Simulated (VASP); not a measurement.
# CuF2: magnetic moments, functional by functional, part 2 of 2

Aim: the magnetic moments of CuF2 at several levels of theory. The starting structure is a measured crystal structure from the Crystallography Open Database. The reference starts from antiferromagnetic moments, in one pattern that fits into this cell.

VASP 6.6.1.

Results so far: PBEsol 0.56 μB on Cu; LDA 0.50 μB on Cu; PBE 0.59 μB on Cu.

## 5. Run with r2SCAN

Level of this step: r2SCAN, spin-polarised from an antiferromagnetic start; plane waves and PAW (Cu, F) (VASP).

r2SCAN adds the kinetic-energy density, costs more than a GGA and is run with LASPH.

INCAR reads:

```
SYSTEM = CuF2
PREC = Accurate
ENCUT = 480
EDIFF = 1E-06
NELM = 150
ISMEAR = 1
SIGMA = 0.15
LREAL = .FALSE.
ALGO = Normal
METAGGA = R2SCAN
LASPH = .TRUE.
NBANDS = 34
ISPIN = 2
MAGMOM = 0.6 -0.6 0 0 0 0
LMAXMIX = 4
LORBIT = 11
LWAVE = .FALSE.
LCHARG = .FALSE.
KPAR = 4
```

POSCAR reads:

```
CuF2
1.0
    3.3200000000      0.0000000000      0.0000000000
    0.0000000000      4.5400000000      0.0000000000
   -2.7868682953      0.0000000000      4.5589330534
Cu F
2 4
Direct
    0.0000000000      0.5000000000      0.5000000000
    0.0000000000      0.0000000000      0.0000000000
    0.2560000000      0.2000000000      0.8000000000
    0.7440000000      0.7000000000      0.7000000000
    0.7440000000      0.8000000000      0.2000000000
    0.2560000000      0.3000000000      0.3000000000
```

KPOINTS reads:

```
Automatic mesh
0
Gamma
10 8 6
0 0 0
```

PAW data sets: Cu and F (PBE family, release 64).

Launch:

```bash
$ mpirun -np 4 vasp_std
```

What it wrote:

```text
[banner, memory and clock lines left out]
running    4 mpi-ranks, on    1 nodes
[...]
[... a notice as in an earlier step ...]

 LDA part: xc-table for (None), standard interpolation
 POSCAR, INCAR and KPOINTS ok, starting setup
[...]
entering main loop
       N       E                     dE             d eps       ncg     rms          rms(c)
DAV:   1     0.582889555061E+03    0.58289E+03   -0.23978E+04 22538   0.199E+03
DAV:   2     0.228946525034E+02   -0.55999E+03   -0.51467E+03 23006   0.482E+02
DAV:   3    -0.594051111857E+02   -0.82300E+02   -0.78976E+02 25208   0.206E+02
DAV:   4    -0.627447674814E+02   -0.33397E+01   -0.33143E+01 29788   0.451E+01
[...]
DAV:  15    -0.449443584008E+02   -0.98385E-05   -0.11866E-05 23412   0.429E-02    0.756E-03
DAV:  16    -0.449443571523E+02    0.12486E-05   -0.82115E-07 12328   0.150E-02    0.672E-03
DAV:  17    -0.449443578923E+02   -0.74000E-06   -0.74319E-07 12244   0.413E-02
   1 F= -.44944358E+02 E0= -.44946853E+02  d E =0.748446E-02  mag=    -0.0000
```

The job ended after 5.8 min (4 MPI ranks of Intel Xeon Platinum 8488C (Sapphire Rapids), shared host; peak memory 2.1 GiB; 23 min of CPU time).

Parts of OUTCAR (step 5):

```text
  Total       -0.0760682     -0.5793211     -0.6476298      0.0000000      0.0000000     -0.0224601
  in kB       -1.7736032    -13.5074315    -15.1001154      0.0000000      0.0000000     -0.5236788
  external PRESSURE =     -10.1270500 kB  Pullay stress =       0.0000000 kB

 POSITION                                       TOTAL-FORCE (eV/Angst)
 -----------------------------------------------------------------------------------
     -1.39343      2.27000      2.27947        -0.000000     -0.000000     -0.000000
      0.00000      0.00000      0.00000         0.000000     -0.000000     -0.000000
     -1.37957      0.90800      3.64715         0.043537      0.149621     -0.154149
      0.51927      3.17800      3.19125        -0.043537      0.149621      0.154149
      1.91271      3.63200      0.91179        -0.043537     -0.149621      0.154149
      0.01386      1.36200      1.36768         0.043537     -0.149621     -0.154149
 -----------------------------------------------------------------------------------
    total drift:                                0.000000      0.000000     -0.000000

  FREE ENERGIE OF THE ION-ELECTRON SYSTEM (eV)
  ---------------------------------------------------
  free  energy   TOTEN  =       -44.9443578923 eV

  energy  without entropy=      -44.9518423491  energy(sigma->0) =      -44.94685271

 magnetization (x)
# of ion       s       p       d       tot
------------------------------------------
    1       -0.005  -0.004   0.746   0.737
    2        0.005   0.004  -0.746  -0.737
    3        0.000   0.000   0.000   0.001
    4       -0.000  -0.000   0.000  -0.001
    5        0.000   0.000   0.000   0.001
    6       -0.000  -0.000   0.000  -0.001
--------------------------------------------------
tot          0.000   0.000   0.000   0.000

[... 2 parts as in an earlier step ...]

[... 1 further part left out ...]
[key lines of the parts left out:]
E-fermi :   1.1433
```

r2SCAN: the moments inside the Cu spheres have a mean size of 0.74 μB, and the cell carries 0.00 μB, with no gap.

## 6. Run with PBEsol + spin-orbit coupling

Spin-orbit coupling is switched on in this step. This run uses an 8×6×6 mesh.

INCAR reads:

```
SYSTEM = CuF2
PREC = Accurate
ENCUT = 480
EDIFF = 1E-06
NELM = 150
ISMEAR = 1
SIGMA = 0.15
LREAL = .FALSE.
ALGO = Normal
GGA = PS
LNONCOLLINEAR = .TRUE.
MAGMOM = 0 0 0.6 0 0 -0.6 0 0 0 0 0 0 0 0 0 0 0 0
NBANDS = 62
GGA_COMPAT = .FALSE.
LASPH = .TRUE.
LSORBIT = .TRUE.
LORBMOM = .TRUE.
ISYM = -1
LMAXMIX = 4
LORBIT = 11
LWAVE = .FALSE.
LCHARG = .FALSE.
KPAR = 4
```

POSCAR is that of step 5.

KPOINTS reads:

```
Automatic mesh
0
Gamma
8 6 6
0 0 0
```

Launch:

```bash
$ mpirun -np 4 vasp_ncl
```

What it wrote:

```text
[banner, memory and clock lines left out]
running    4 mpi-ranks, on    1 nodes
[...]
[... a notice as in an earlier step ...]

 LDA part: xc-table for (Slater+PW92), standard interpolation
 POSCAR, INCAR and KPOINTS ok, starting setup
[...]
entering main loop
       N       E                     dE             d eps       ncg     rms          rms(c)
DAV:   1     0.748626335454E+03    0.74863E+03   -0.22176E+04 36062   0.216E+03
DAV:   2     0.117778117492E+03   -0.63085E+03   -0.58369E+03 38136   0.592E+02
DAV:   3    -0.190430118150E+02   -0.13682E+03   -0.13169E+03 40460   0.287E+02
DAV:   4    -0.305065625321E+02   -0.11464E+02   -0.11224E+02 51830   0.906E+01
[...]
DAV:  31    -0.253105818114E+02    0.14648E-05   -0.53122E-05 44252   0.775E-02    0.124E-02
DAV:  32    -0.253105829451E+02   -0.11336E-05   -0.27307E-06 34764   0.190E-02    0.124E-02
DAV:  33    -0.253105826068E+02    0.33827E-06   -0.71243E-07 24364   0.915E-03
   1 F= -.25310583E+02 E0= -.25313123E+02  d E =0.762256E-02  mag=     0.0038     0.0012    -0.0001
```

Wall time 13 min (4 MPI ranks); peak memory 5.4 GiB; 52 min of CPU time.

From OUTCAR (step 6):

```text
  Total       -0.2829508     -0.6637468     -0.7427980      0.0001476      0.0004143      0.0953368
  in kB       -6.5972721    -15.4758993    -17.3190533      0.0034425      0.0096596      2.2228687
  external PRESSURE =     -13.1307416 kB  Pullay stress =       0.0000000 kB

 POSITION                                       TOTAL-FORCE (eV/Angst)
 -----------------------------------------------------------------------------------
     -1.39343      2.27000      2.27947         0.000004      0.000056     -0.000004
      0.00000      0.00000      0.00000        -0.000015     -0.000019      0.000063
     -1.37957      0.90800      3.64715        -0.005911      0.157189     -0.159288
      0.51927      3.17800      3.19125         0.005857      0.157124      0.159326
      1.91271      3.63200      0.91179         0.005876     -0.157122      0.159297
      0.01386      1.36200      1.36768        -0.005810     -0.157228     -0.159393
 -----------------------------------------------------------------------------------
    total drift:                                0.000103     -0.000075     -0.000210

  FREE ENERGIE OF THE ION-ELECTRON SYSTEM (eV)
  ---------------------------------------------------
  free  energy   TOTEN  =       -25.3105826068 eV

  energy  without entropy=      -25.3182051627  energy(sigma->0) =      -25.31312346

 magnetization (x)
# of ion       s       p       d       tot
------------------------------------------
    1       -0.000  -0.000   0.026   0.026
    2        0.000   0.000  -0.023  -0.023
    3        0.000   0.001   0.000   0.001
    4        0.000  -0.000   0.000  -0.000
    5        0.000   0.001   0.000   0.001
    6        0.000  -0.000   0.000  -0.000
--------------------------------------------------
tot          0.000   0.001   0.003   0.004

 magnetization (y)
# of ion       s       p       d       tot
------------------------------------------
    1       -0.000  -0.000   0.004   0.003
    2       -0.000  -0.000  -0.002  -0.002
    3        0.000   0.000   0.000   0.000
    4        0.000  -0.000   0.000   0.000
    5        0.000   0.000   0.000   0.000
    6        0.000   0.000   0.000   0.000
--------------------------------------------------
tot         -0.000  -0.000   0.001   0.001

 magnetization (z)
# of ion       s       p       d       tot
------------------------------------------
    1       -0.004  -0.003   0.588   0.581
    2        0.004   0.003  -0.588  -0.581
    3        0.000  -0.000   0.000   0.000
    4       -0.000   0.000   0.000  -0.000
    5        0.000  -0.000   0.000   0.000
    6       -0.000   0.000   0.000  -0.000
--------------------------------------------------
tot         -0.000   0.000  -0.000  -0.000

[... 1 part as in an earlier step ...]

[... 2 further parts left out ...]
[key lines of the parts left out:]
E-fermi :   1.5161
```

PBEsol + spin-orbit coupling: the moments inside the Cu spheres have a mean size of 0.58 μB, and the cell carries 0.00 μB, with no gap.

## 7. Run with HSE06

HSE06 mixes in a quarter of exact exchange at short range, at far higher cost; in semiconductors this cures much of the gap error, while metals seldom gain. This run uses a 7×5×4 mesh. Its starting orbitals come from a semilocal run on the same mesh, not shown.

INCAR reads:

```
SYSTEM = CuF2
PREC = Accurate
ENCUT = 480
EDIFF = 1E-06
NELM = 150
ISMEAR = 1
SIGMA = 0.15
LREAL = .FALSE.
ALGO = Normal
LHFCALC = .TRUE.
AEXX = 0.25
GGA = PE
HFSCREEN = 0.2
LASPH = .TRUE.
NBANDS = 34
ISPIN = 2
MAGMOM = 0.6 -0.6 0 0 0 0
LMAXMIX = 4
PRECFOCK = Fast
LORBIT = 11
LWAVE = .FALSE.
LCHARG = .FALSE.
KPAR = 4
```

POSCAR is that of step 6.

KPOINTS reads:

```
Automatic mesh
0
Gamma
7 5 4
0 0 0
```

Launch:

```bash
$ mpirun -np 4 vasp_std
```

What it wrote:

```text
[banner, memory and clock lines left out]
running    4 mpi-ranks, on    1 nodes
[...]
LDA part: xc-table for (Slater+PW92), standard interpolation
 found WAVECAR, reading the header
 POSCAR, INCAR and KPOINTS ok, starting setup
[...]
reading WAVECAR
 the WAVECAR file was read successfully
 initial charge from wavefunction
 entering main loop
       N       E                     dE             d eps       ncg     rms          rms(c)
DAV:   1    -0.312459704342E+02   -0.31246E+02   -0.30912E+00  8626   0.403E+01    0.399E+00
DAV:   2    -0.315048778550E+02   -0.25891E+00   -0.67537E-01  9304   0.210E+01    0.158E+00
DAV:   3    -0.315018854384E+02    0.29924E-02   -0.22920E-01  9436   0.751E+00    0.910E-01
DAV:   4    -0.315007912317E+02    0.10942E-02   -0.20281E-02  9418   0.248E+00    0.582E-01
DAV:   5    -0.314975630142E+02    0.32282E-02   -0.28807E-03  9318   0.122E+00    0.306E-01
DAV:   6    -0.314969583955E+02    0.60462E-03   -0.10931E-03  9408   0.778E-01    0.167E-01
DAV:   7    -0.314967705382E+02    0.18786E-03   -0.17894E-04  9156   0.458E-01    0.981E-02
```

It took 59 min on 4 MPI ranks.

The run was stopped at its time limit.

## 8. Run with PBEsol from a ferromagnetic start

INCAR reads:

```
SYSTEM = CuF2
PREC = Accurate
ENCUT = 480
EDIFF = 1E-06
NELM = 150
ISMEAR = 1
SIGMA = 0.15
LREAL = .FALSE.
ALGO = Normal
GGA = PS
NBANDS = 34
ISPIN = 2
MAGMOM = 0.6 0.6 0 0 0 0
LMAXMIX = 4
LORBIT = 11
LWAVE = .FALSE.
LCHARG = .FALSE.
KPAR = 4
```

POSCAR is that of step 7.

KPOINTS reads:

```
Automatic mesh
0
Gamma
10 8 6
0 0 0
```

Launch:

```bash
$ mpirun -np 4 vasp_std
```

What it wrote:

```text
[... set-up lines as in an earlier step ...]
 entering main loop
       N       E                     dE             d eps       ncg     rms          rms(c)
DAV:   1     0.599753340596E+03    0.59975E+03   -0.23223E+04 22506   0.193E+03
DAV:   2     0.538947251761E+02   -0.54586E+03   -0.50150E+03 23002   0.473E+02
DAV:   3    -0.272089367516E+02   -0.81104E+02   -0.77845E+02 25128   0.201E+02
DAV:   4    -0.306150318243E+02   -0.34061E+01   -0.33754E+01 29944   0.449E+01
[...]
DAV:  14    -0.251884238618E+02   -0.15454E-04   -0.17470E-05 32084   0.122E-01    0.126E-02
DAV:  15    -0.251884272467E+02   -0.33848E-05   -0.53757E-06 24572   0.253E-02    0.785E-03
DAV:  16    -0.251884281910E+02   -0.94432E-06   -0.64790E-07 17198   0.301E-02
   1 F= -.25188428E+02 E0= -.25189448E+02  d E =0.306012E-02  mag=     1.8695
```

The job ended after 2 min (4 MPI ranks; peak memory 2.1 GiB).

OUTCAR, selected parts (step 8):

```text
  Total       -0.3805669     -0.2054546     -0.3226640      0.0000000      0.0000000     -0.3321257
  in kB       -8.8732849     -4.7903729     -7.5232230      0.0000000      0.0000000     -7.7438310
  external PRESSURE =      -7.0622936 kB  Pullay stress =       0.0000000 kB

 POSITION                                       TOTAL-FORCE (eV/Angst)
 -----------------------------------------------------------------------------------
     -1.39343      2.27000      2.27947         0.000000     -0.000000      0.000000
      0.00000      0.00000      0.00000         0.000000     -0.000000      0.000000
     -1.37957      0.90800      3.64715         0.198793      0.095348     -0.094078
      0.51927      3.17800      3.19125        -0.198793      0.095348      0.094078
      1.91271      3.63200      0.91179        -0.198793     -0.095348      0.094078
      0.01386      1.36200      1.36768         0.198793     -0.095348     -0.094078
 -----------------------------------------------------------------------------------
    total drift:                                0.000000      0.000000     -0.000000

  FREE ENERGIE OF THE ION-ELECTRON SYSTEM (eV)
  ---------------------------------------------------
  free  energy   TOTEN  =       -25.1884281910 eV

  energy  without entropy=      -25.1914883110  energy(sigma->0) =      -25.18944823

 magnetization (x)
# of ion       s       p       d       tot
------------------------------------------
    1       -0.000   0.001   0.678   0.679
    2       -0.000   0.001   0.678   0.679
    3        0.003   0.119   0.000   0.123
    4        0.003   0.119   0.000   0.123
    5        0.003   0.119   0.000   0.123
    6        0.003   0.119   0.000   0.123
--------------------------------------------------
tot          0.014   0.479   1.356   1.848

[... 2 parts as in an earlier step ...]

[... 1 further part left out ...]
[key lines of the parts left out:]
E-fermi :   1.5068
```

PBEsol from a ferromagnetic start: the moments inside the Cu spheres have a mean size of 0.68 μB, and the cell carries 1.87 μB, with no gap. Against the antiferromagnetic start the energy is +8.3 meV an atom.

## 9. The runs compared

```csv
run,ended,mean size of the moment on Cu (μB),cell (μB),gap on the mesh (eV),core minutes
PBEsol,converged,0.56,0.0,0.03,6.8
LDA,converged,0.5,0.0,none,8.4
PBE,converged,0.59,0.0,0.11,9.2
r2SCAN,converged,0.74,0.0,none,23.0
PBEsol + spin-orbit coupling,converged,0.58,0.0,none,52.3
HSE06,cut off by time,-,-,-,234.0
PBEsol from a ferromagnetic start,converged,0.68,1.87,none,8.13
```

Core minutes are wall time times ranks of the run shown, on a shared host.

## 10. Outcome

* mean size of the moment on Cu, PBEsol: 0.56 μB
* mean size of the moment on Cu, LDA: 0.50 μB
* mean size of the moment on Cu, PBE: 0.59 μB
* mean size of the moment on Cu, r2SCAN: 0.74 μB
* mean size of the moment on Cu, PBEsol + spin-orbit coupling: 0.58 μB
* mean size of the moment on Cu, PBEsol from a ferromagnetic start: 0.68 μB

In words: From the same magnetic start, the Cu moment of CuF2 lies between 0.50 μB (LDA) and 0.74 μB (r2SCAN). With PBEsol the antiferromagnetic start ends lower, by 8.3 meV an atom. LASPH is on in some of these runs and off in others, which adds a little to the differences. Not all runs use one mesh, which bears on small differences. Orbital moments aren't included. Moments are counted inside the PAW spheres, so the part between the atoms is missing from them. The magnetic order was set by hand and not searched for; longer or canted orders weren't tried. The orders are compared on one fixed geometry, and relaxing each could change the distance or its sign. No result to use came from HSE06. Further runs on this material are not shown.

## Correction: LASPH was left off

The input of the single point in step 8 doesn't set LASPH, which is off by default. Inside the PAW spheres, exchange and correlation then miss part of what the density's non-spherical shape contributes. That usually matters most for d and f shells, such as those of Cu, and VASP doesn't warn of it.

The rerun turns LASPH on. Its thresholds are tighter too, and the first input is also run with tightened thresholds, to tell their effect from the setting's. Changes to INCAR:

```diff
-EDIFF = 1E-06
+EDIFF = 1E-08
-NELM = 150
+NELM = 300
+LASPH = .TRUE.
```

Started by `mpirun -np 4 vasp_std`, it ends with:

```text
DAV:  17    -0.252417994984E+02    0.68916E-07   -0.32913E-07 33128   0.102E-02    0.231E-03
DAV:  18    -0.252417994396E+02    0.58802E-07   -0.22156E-07 33106   0.110E-02    0.111E-03
DAV:  19    -0.252417994391E+02    0.47567E-09   -0.66731E-08 27920   0.246E-03
   1 F= -.25241799E+02 E0= -.25242790E+02  d E =0.297290E-02  mag=     1.9440
```

The runs side by side:

| run | LASPH | pressure (GPa) | moment of the cell (μB) | largest atomic moment (μB) | largest force (eV/Å) | wall time |
| --- | --- | --- | --- | --- | --- | --- |
| first run | off | -0.71 | 1.869 | 0.679 | 0.240 | 2 min |
| tighter thresholds | off | -0.73 | 1.870 | 0.679 | 0.240 | 3.5 min |
| rerun | on | -0.70 | 1.944 | 0.707 | 0.241 | 3.2 min |

The first run was on 4 MPI ranks of Intel Xeon Platinum 8488C (Sapphire Rapids), shared host. The new runs used another build of VASP 6.6.1, on 4 MPI ranks of AMD EPYC (Zen 3) in a virtual machine, shared host.

The moment of the cell goes from 1.869 to 1.944 μB (+4.0 %). Single force components change by up to 0.003 eV/Å. The new values replace the first ones. The other numbers above are still those of the first settings.

## A fault in the set-up: a metal's smearing on a cell with a gap

The input of the single point in step 5 has Methfessel-Paxton smearing (ISMEAR = 1) with a width of 0.15 eV, which is meant for metals. Its occupations overshoot, going below zero and above one, so in a cell with a gap it can move charge between the band edges and put the Fermi level inside a band. That happened here, so the run was taken for a metal, although its levels hold a gap.

The rerun has a narrow Gaussian smearing. Changes to INCAR:

```diff
-ISMEAR = 1
+ISMEAR = 0
-SIGMA = 0.15
+SIGMA = 0.01
```

Started by `mpirun -np 4 vasp_std`, it ends with:

```text
DAV:  15    -0.449468185248E+02   -0.14311E-04   -0.17827E-05 25744   0.458E-02    0.701E-03
DAV:  16    -0.449468164985E+02    0.20263E-05   -0.15376E-06 12338   0.226E-02    0.588E-03
DAV:  17    -0.449468173702E+02   -0.87171E-06   -0.60964E-07 12168   0.300E-02
   1 F= -.44946817E+02 E0= -.44946817E+02  d E =-.598315E-14  mag=    -0.0000
```

Before and after:

| run | ISMEAR | SIGMA (eV) | energy (eV) | gap (eV) | pressure (GPa) | largest force (eV/Å) | wall time |
| --- | --- | --- | --- | --- | --- | --- | --- |
| first run | 1 | 0.15 | -44.9469 | 0.000 | -1.01 | 0.219 | 5.8 min |
| test | 0 | 0.02 | -44.9468 | 1.089 | -1.00 | 0.222 | 9.2 min |
| rerun | 0 | 0.01 | -44.9468 | 1.089 | -1.00 | 0.222 | 8.6 min |

The last step of the series changes these results by at most 0.0001 eV, 0.01 GPa and 0.001 eV/Å, which is about how well the rerun is converged in this setting. The first run was on 4 MPI ranks of Intel Xeon Platinum 8488C (Sapphire Rapids), shared host. The new runs used another build of VASP 6.6.1, on 4 MPI ranks of AMD EPYC (Zen 3) in a virtual machine, shared host.

So the cell isn't a metal: with the narrow smearing the Fermi level lies in a gap of 1.089 eV. The new values replace the first ones. The other numbers above are still those of the first settings.

[Lines on the potential files, build, host, timing and source positions are cut from VASP's logs without a mark.]

[Logs are printed without paths, hosts, clocks, repeated set-up lines and the standing remarks that a program may print on its own settings, such as how far it seeks lower states.]

[Hosts, paths, dates, database ids (printed as entryN), source tags and the programs' standing remarks are cut or masked in the printed files.]
